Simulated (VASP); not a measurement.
## BiClO: GW quasiparticle gap

Aim: the quasiparticle gap of BiClO, and what it costs to get it. The cell has space group P4/nmm. The start is a cell from a database of measured crystal structures.

Program: VASP 6.6.1. Level of theory: LDA; plane waves and PAW (Bi_d_GW, Cl_GW, O_GW), in the first sound run; inputs show where later runs differ. Results are calculated unless marked as measured.

### Step 1. Set-up

Symmetry: P4/nmm, No. 129, tetragonal system. The conventional cell has a = 3.886 Å, b = 3.886 Å, c = 7.349 Å, α = 90.00°, β = 90.00°, γ = 90.00°. Nearest to Bi lie 4 O at 2.31 Å and 4 Cl at 3.06 Å. Nearest to Cl lie 4 Bi at 3.06 Å. O has 4 Bi at 2.31 Å nearest. Farther neighbours and most contacts between anions are not listed.

### Step 2. Ground state

Many-body steps start from the orbitals of a self-consistent run, here LDA. A small SIGMA keeps every occupation at zero or full.

Contents of INCAR:

```
SYSTEM = BiClO
PREC = Accurate
ENCUT = 440
EDIFF = 1E-08
NELM = 100
ISMEAR = 0
SIGMA = 0.01
LREAL = .FALSE.
ALGO = Normal
GGA = CA
NBANDS = 37
LORBIT = 11
LWAVE = .TRUE.
LCHARG = .FALSE.
KPAR = 4
```

Contents of POSCAR:

```
BiClO
1.0
    3.8855100000      0.0000000000      0.0000000000
    0.0000000000      3.8855100000      0.0000000000
    0.0000000000      0.0000000000      7.3489000000
Bi Cl O
2 2 2
Direct
    0.5000000000      0.0000000000      0.3290400000
    0.0000000000      0.5000000000      0.6709600000
    0.0000000000      0.5000000000      0.1472000000
    0.5000000000      0.0000000000      0.8528000000
    0.0000000000      0.0000000000      0.5000000000
    0.5000000000      0.5000000000      0.5000000000
```

Contents of KPOINTS:

```
Automatic mesh
0
Gamma
4 4 3
0 0 0
```

PAW data sets: Bi_d_GW, Cl_GW and O_GW (LDA family, release 64).

Run with:

```sh
$ mpirun -np 16 vasp_std
```

The program printed:

```text
[banner, memory and clock lines left out]
running   16 mpi-ranks, on    1 nodes
 distrk:  each k-point on    4 cores,    4 groups
 distr:  one band on    1 cores,    4 groups

 POSCAR found type information on POSCAR BiClO
 POSCAR found :  3 types and       6 ions
|                                                                             |
|           W    W    AA    RRRRR   N    N  II  N    N   GGGG   !!!           |
|           W    W   A  A   R    R  NN   N  II  NN   N  G    G  !!!           |
|           W    W  A    A  R    R  N N  N  II  N N  N  G       !!!           |
|           W WW W  AAAAAA  RRRRR   N  N N  II  N  N N  G  GGG   !            |
|           WW  WW  A    A  R   R   N   NN  II  N   NN  G    G                |
|           W    W  A    A  R    R  N    N  II  N    N   GGGG   !!!           |
|                                                                             |
|     For optimal performance we recommend to set                             |
|       NCORE = 2 up to number-of-cores-per-socket                            |
|     NCORE specifies how many cores store one orbital (NPAR=cpu/NCORE).      |
|     This setting can greatly improve the performance of VASP for DFT.       |
|     The default, NCORE=1 might be grossly inefficient on modern             |
|     multi-core architectures or massively parallel machines. Do your [...]  |
|     Unfortunately you need to use the default for GW and RPA                |
|     calculations (for HF NCORE is supported but not extensively tested      |
|     yet).                                                                   |
|                                                                             |

 LDA part: xc-table for (Slater(with rela. corr.)+CA(PZ))
 , standard interpolation
|                                                                             |
|           W    W    AA    RRRRR   N    N  II  N    N   GGGG   !!!           |
|           W    W   A  A   R    R  NN   N  II  NN   N  G    G  !!!           |
|           W    W  A    A  R    R  N N  N  II  N N  N  G       !!!           |
|           W WW W  AAAAAA  RRRRR   N  N N  II  N  N N  G  GGG   !            |
|           WW  WW  A    A  R   R   N   NN  II  N   NN  G    G                |
|           W    W  A    A  R    R  N    N  II  N    N   GGGG   !!!           |
|                                                                             |
|     The number of bands has been changed from the values supplied in [...]  |
|     The orbitals not found in the WAVECAR file will be initialized with     |
|     random numbers, which is usually adequate. For correlated               |
|     calculations, however, you should redo the groundstate calculation.     |
|     I found NBANDS = 37. Now, NBANDS = 40.                                  |
|                                                                             |

 POSCAR, INCAR and KPOINTS ok, starting setup
 FFT: planning ... GRIDC
 FFT: planning ... GRID_SOFT
 FFT: planning ... GRID
 WAVECAR not read
 entering main loop
       N       E                     dE             d eps       ncg     rms          rms(c)
DAV:   1     0.720186535282E+03    0.72019E+03   -0.31438E+04  1464   0.215E+03
DAV:   2     0.627654023746E+02   -0.65742E+03   -0.61639E+03  1352   0.675E+02
DAV:   3    -0.320161281023E+02   -0.94782E+02   -0.92408E+02  1544   0.283E+02
DAV:   4    -0.372484625481E+02   -0.52323E+01   -0.52164E+01  1536   0.652E+01
DAV:   5    -0.373793184888E+02   -0.13086E+00   -0.13083E+00  1552   0.104E+01    0.165E+01
DAV:   6    -0.333462515507E+02    0.40331E+01   -0.15048E+01  1880   0.641E+01    0.100E+01
DAV:   7    -0.330645273399E+02    0.28172E+00   -0.23562E+00  1352   0.141E+01    0.729E+00
DAV:   8    -0.330361687012E+02    0.28359E-01   -0.57055E-01  1496   0.576E+00    0.928E-01
DAV:   9    -0.330195608701E+02    0.16608E-01   -0.83180E-02  1656   0.278E+00    0.470E-01
DAV:  10    -0.330196955490E+02   -0.13468E-03   -0.14565E-02  1408   0.121E+00    0.123E-01
DAV:  11    -0.330196334114E+02    0.62138E-04   -0.13127E-03  1608   0.411E-01    0.646E-02
DAV:  12    -0.330196444500E+02   -0.11039E-04   -0.18595E-04  1632   0.109E-01    0.688E-03
DAV:  13    -0.330196446626E+02   -0.21255E-06   -0.59772E-06  1440   0.204E-02    0.563E-03
DAV:  14    -0.330196446361E+02    0.26427E-07   -0.88185E-07  1664   0.762E-03    0.147E-03
DAV:  15    -0.330196446177E+02    0.18417E-07   -0.21273E-07  1600   0.422E-03    0.776E-04
DAV:  16    -0.330196446143E+02    0.34297E-08   -0.21244E-08   808   0.159E-03
   1 F= -.33019645E+02 E0= -.33019645E+02  d E =-.413080E-37
 writing wavefunctions
```

Wall time 8.4 s (16 MPI ranks of AMD EPYC 7R43, shared host); peak memory 2.1 GiB.

Lines that name or quote the potential files are left out of all logs, and their timing lines are given in words.

OUTCAR, selected parts (step 2):

```text
ion  position               nearest neighbor table
   1  0.500  0.000  0.329-   5 2.31   6 2.31   6 2.31   5 2.31
   2  0.000  0.500  0.671-   5 2.31   6 2.31   5 2.31   6 2.31
   3  0.000  0.500  0.147-
   4  0.500  0.000  0.853-
   5  0.000  0.000  0.500-   1 2.31   2 2.31   2 2.31   1 2.31
   6  0.500  0.500  0.500-   1 2.31   2 2.31   1 2.31   2 2.31

  LATTYP: Found a simple tetragonal cell.
 ALAT       =     3.8855100000
 C/A-ratio  =     1.8913604649

 Subroutine GETGRP returns: Found 16 space group operations
 (whereof  8 operations were pure point group operations)

The static configuration has the point symmetry D_2d.
 The point group associated with its full space group is D_4h.

 Found     12 irreducible k-points:

   k-points           NKPTS =     12   k-points in BZ     NKDIM =     12   number of bands    NBANDS=     40

   dimension x,y,z NGX =    28 NGY =   28 NGZ =   50
   dimension x,y,z NGXF=    56 NGYF=   56 NGZF=  100

   ENCUT  =  440.0 eV  32.34 Ry    5.69 a.u.   6.65  6.65 12.57*2*pi/ulx,y,z

   NELECT =      60.0000    total number of electrons

 k-points in reciprocal lattice and weights: Automatic mesh
   0.00000000  0.00000000  0.00000000       0.021
   0.25000000  0.00000000  0.00000000       0.083
   0.50000000  0.00000000  0.00000000       0.042
   0.25000000  0.25000000  0.00000000       0.083
   0.50000000  0.25000000  0.00000000       0.083
   0.50000000  0.50000000  0.00000000       0.021
   0.00000000  0.00000000  0.33333333       0.042
   0.25000000  0.00000000  0.33333333       0.167
   0.50000000  0.00000000  0.33333333       0.083
   0.25000000  0.25000000  0.33333333       0.167
   0.50000000  0.25000000  0.33333333       0.167
   0.50000000  0.50000000  0.33333333       0.042

 average (electrostatic) potential at core
       1 -57.5363       2 -57.5363       3 -81.2248       4 -81.2248       5 -72.6552
       6 -72.6552

 E-fermi :   2.3173

 k-point     1 :       0.0000    0.0000    0.0000
  band No.  band energies     occupation
    ...
     26       0.8630      2.00000
     27       1.2503      2.00000
     28       1.2503      2.00000
     29       1.3128      2.00000
     30       1.5155      2.00000
     31       5.3023      0.00000
     32       5.9767      0.00000
     33       7.5273      0.00000
     34       7.5273      0.00000
     35       9.3704      0.00000
    ...

 k-point     2 :       0.2500    0.0000    0.0000
  band No.  band energies     occupation
    ...
     26       1.0208      2.00000
     27       1.2797      2.00000
     28       1.7867      2.00000
     29       1.9117      2.00000
     30       2.0265      2.00000
     31       6.5180      0.00000
     32       6.8764      0.00000
     33       7.0505      0.00000
     34       7.2233      0.00000
     35       7.8959      0.00000
    ...

 k-point     3 :       0.5000    0.0000    0.0000
  band No.  band energies     occupation
    ...
     26       1.2934      2.00000
     27       1.3953      2.00000
     28       1.3953      2.00000
     29       2.2239      2.00000
     30       2.2239      2.00000
     31       6.7981      0.00000
     32       6.7981      0.00000
     33       7.4155      0.00000
     34       7.4155      0.00000
     35       8.0740      0.00000
    ...

  Total       -3.0106470     -3.0106470     -2.7354978      0.0000000     -0.0000000      0.0000000
  in kB      -43.4762446    -43.4762446    -39.5028613      0.0000000     -0.0000000      0.0000000
  external PRESSURE =     -42.1517835 kB  Pullay stress =       0.0000000 kB

  energy-cutoff  :      440.00
  volume of cell :      110.95
      direct lattice vectors                 reciprocal lattice vectors
     3.885510000  0.000000000  0.000000000     0.257366472  0.000000000  0.000000000
     0.000000000  3.885510000  0.000000000     0.000000000  0.257366472  0.000000000
     0.000000000  0.000000000  7.348900000     0.000000000  0.000000000  0.136074787

 POSITION                                       TOTAL-FORCE (eV/Angst)
 -----------------------------------------------------------------------------------
      1.94276      0.00000      2.41808        -0.000000      0.000000      0.048973
      0.00000      1.94276      4.93082         0.000000      0.000000     -0.048973
      0.00000      1.94276      1.08176         0.000000     -0.000000      0.110907
      1.94276      0.00000      6.26714         0.000000      0.000000     -0.110907
      0.00000      0.00000      3.67445         0.000000     -0.000000      0.000000
      1.94276      1.94276      3.67445         0.000000      0.000000      0.000000
 -----------------------------------------------------------------------------------
    total drift:                                0.000000     -0.000000      0.000000

  FREE ENERGIE OF THE ION-ELECTRON SYSTEM (eV)
  ---------------------------------------------------
  free  energy   TOTEN  =       -33.0196446143 eV

  energy  without entropy=      -33.0196446143  energy(sigma->0) =      -33.01964461

 total charge
# of ion       s       p       d       f       tot
--------------------------------------------------
    1        3.706   0.823  10.050   0.083  14.662
    2        3.706   0.823  10.050   0.083  14.662
    3        1.588   3.447   0.012   0.000   5.047
    4        1.588   3.447   0.012   0.000   5.047
    5        1.552   3.365   0.000   0.000   4.917
    6        1.552   3.365   0.000   0.000   4.917
--------------------------------------------------
tot         13.691  15.272  20.124   0.166  49.254

[... 3 further parts left out ...]
```

The gap is read on the k-mesh alone, so it is an upper bound where the band edges lie off the mesh, and a coarse mesh can show a gap where there is none.

A gap read on the k-mesh alone can miss the band edges.

This step gave:

```
free energy (TOTEN)            : -33.02 eV
Fermi energy                   : 2.317 eV
pressure                       : -4.215 GPa
gap on the k-mesh              : 2.682 eV
least direct gap on the k-mesh : 3.035 eV
```

The cell has a gap of 2.68 eV on this mesh and a pressure of -4.2 GPa, which holds the misfit of the given cell and coordinates with this functional, and any error of cutoff, mesh and data sets. Spin-orbit coupling is left out, which can shift or reorder these edges. Forces of up to 0.11 eV/Å remain in these settings.

### Step 3. Empty bands

ALGO = Exact makes the empty bands from the converged ground state in one step. LOPTICS writes the k-derivatives of the orbitals (WAVEDER), which give the long-wavelength limit of the screening.

Contents of INCAR:

```
SYSTEM = BiClO
PREC = Accurate
ENCUT = 440
ISMEAR = 0
SIGMA = 0.01
LREAL = .FALSE.
GGA = CA
NBANDS = 560
ALGO = Exact
NELM = 1
LWAVE = .TRUE.
LCHARG = .FALSE.
LOPTICS = .TRUE.
NEDOS = 1000
CSHIFT = 0.1
```

POSCAR is that of step 2.

KPOINTS is that of step 2.

Run with:

```sh
$ mpirun -np 16 vasp_std
```

The program printed:

```text
[banner, memory and clock lines left out]
running   16 mpi-ranks, on    1 nodes
 distrk:  each k-point on   16 cores,    1 groups
 distr:  one band on    1 cores,   16 groups

 POSCAR found type information on POSCAR BiClO
 POSCAR found :  3 types and       6 ions
 [... a notice as in an earlier step ...]

 LDA part: xc-table for (Slater(with rela. corr.)+CA(PZ))
 , standard interpolation
 found WAVECAR, reading the header
  number of bands has changed, file:    40 present:   560
  trying to continue reading WAVECAR, but it might fail
 POSCAR, INCAR and KPOINTS ok, starting setup
 FFT: planning ... GRIDC
 FFT: planning ... GRID_SOFT
 FFT: planning ... GRID
 reading WAVECAR
 random initialization beyond band           40
 the WAVECAR file was read successfully
 initial charge from wavefunction
 entering main loop
       N       E                     dE             d eps       ncg     rms          rms(c)
DIA:   1    -0.330196446205E+02   -0.33020E+02    0.00000E+00     0   0.000E+00
   1 F= -.33019645E+02 E0= -.33019645E+02  d E =-.251562E-95
 writing wavefunctions
 optical routines
 imaginary and real dielectric function
 recalculating local potential from charge density
 direction            1
 direction            2
 direction            3
```

The job ended after 51 s (16 MPI ranks; peak memory 3.9 GiB; 13 min of CPU time).

OUTCAR, selected parts (step 3):

```text
 Found     12 irreducible k-points:

   k-points           NKPTS =     12   k-points in BZ     NKDIM =     12   number of bands    NBANDS=    560

   NELECT =      60.0000    total number of electrons

 E-fermi :   2.3744

 k-point     1 :       0.0000    0.0000    0.0000
  band No.  band energies     occupation
    ...
     26       0.8629      2.00000
     27       1.2504      2.00000
     28       1.2504      2.00000
     29       1.3128      2.00000
     30       1.5156      2.00000
     31       5.3023      0.00000
     32       5.9766      0.00000
     33       7.5273      0.00000
     34       7.5273      0.00000
     35       9.3704      0.00000
    ...

 k-point     3 :       0.5000    0.0000    0.0000
  band No.  band energies     occupation
    ...
     26       1.2933      2.00000
     27       1.3953      2.00000
     28       1.3953      2.00000
     29       2.2239      2.00000
     30       2.2239      2.00000
     31       6.7981      0.00000
     32       6.7981      0.00000
     33       7.4155      0.00000
     34       7.4155      0.00000
     35       8.0741      0.00000
    ...

  Total       -3.0109649     -3.0109649     -2.7362964      0.0000000      0.0000000      0.0000000
  in kB      -43.4808351    -43.4808351    -39.5143943      0.0000000      0.0000000      0.0000000
  external PRESSURE =     -42.1586882 kB  Pullay stress =       0.0000000 kB

 POSITION                                       TOTAL-FORCE (eV/Angst)
 -----------------------------------------------------------------------------------
      1.94276      0.00000      2.41808         0.000000      0.000000      0.048932
      0.00000      1.94276      4.93082        -0.000000      0.000000     -0.048932
      0.00000      1.94276      1.08176         0.000000      0.000000      0.110894
      1.94276      0.00000      6.26714         0.000000     -0.000000     -0.110894
      0.00000      0.00000      3.67445         0.000000      0.000000      0.000000
      1.94276      1.94276      3.67445         0.000000     -0.000000      0.000000
 -----------------------------------------------------------------------------------
    total drift:                                0.000000     -0.000000      0.000000

  FREE ENERGIE OF THE ION-ELECTRON SYSTEM (eV)
  ---------------------------------------------------
  free  energy   TOTEN  =       -33.0196446205 eV

  energy  without entropy=      -33.0196446205  energy(sigma->0) =      -33.01964462

 plasma frequency squared (from intraband transitions) (eV^2)
  --------------------------------------------------------------------------------------
       0.000       0.000       0.000
       0.000       0.000       0.000
       0.000       0.000       0.000

[... 9 parts as in an earlier step ...]

[... 4 further parts left out ...]
```

WAVECAR now holds 560 bands for 60 electrons. Its independent-particle dielectric tensor has xx, yy, zz = 7.4, 7.4, 6.2 on this mesh. It isn't tested for convergence in mesh or bands and lacks local fields, and at a small direct gap a coarse mesh makes it too large, which overscreens the GW step.

[end of part 1 of 4]

[Lines on the potential files, build, host, timing and source positions are cut from VASP's logs without a mark.]

[Logs are printed without paths, hosts, clocks, repeated set-up lines and the standing remarks that a program may print on its own settings, such as how far it seeks lower states.]

[Hosts, paths, dates, database ids (printed as entryN), source tags and the programs' standing remarks are cut or masked in the printed files.]

[Pressures printed for these runs are not shown converged in the cutoff: they can be off by several GPa and have the wrong sign.]

[In band tables of VASP the shares of atoms and orbitals are scaled to a sum of 1 inside the atoms' spheres.]
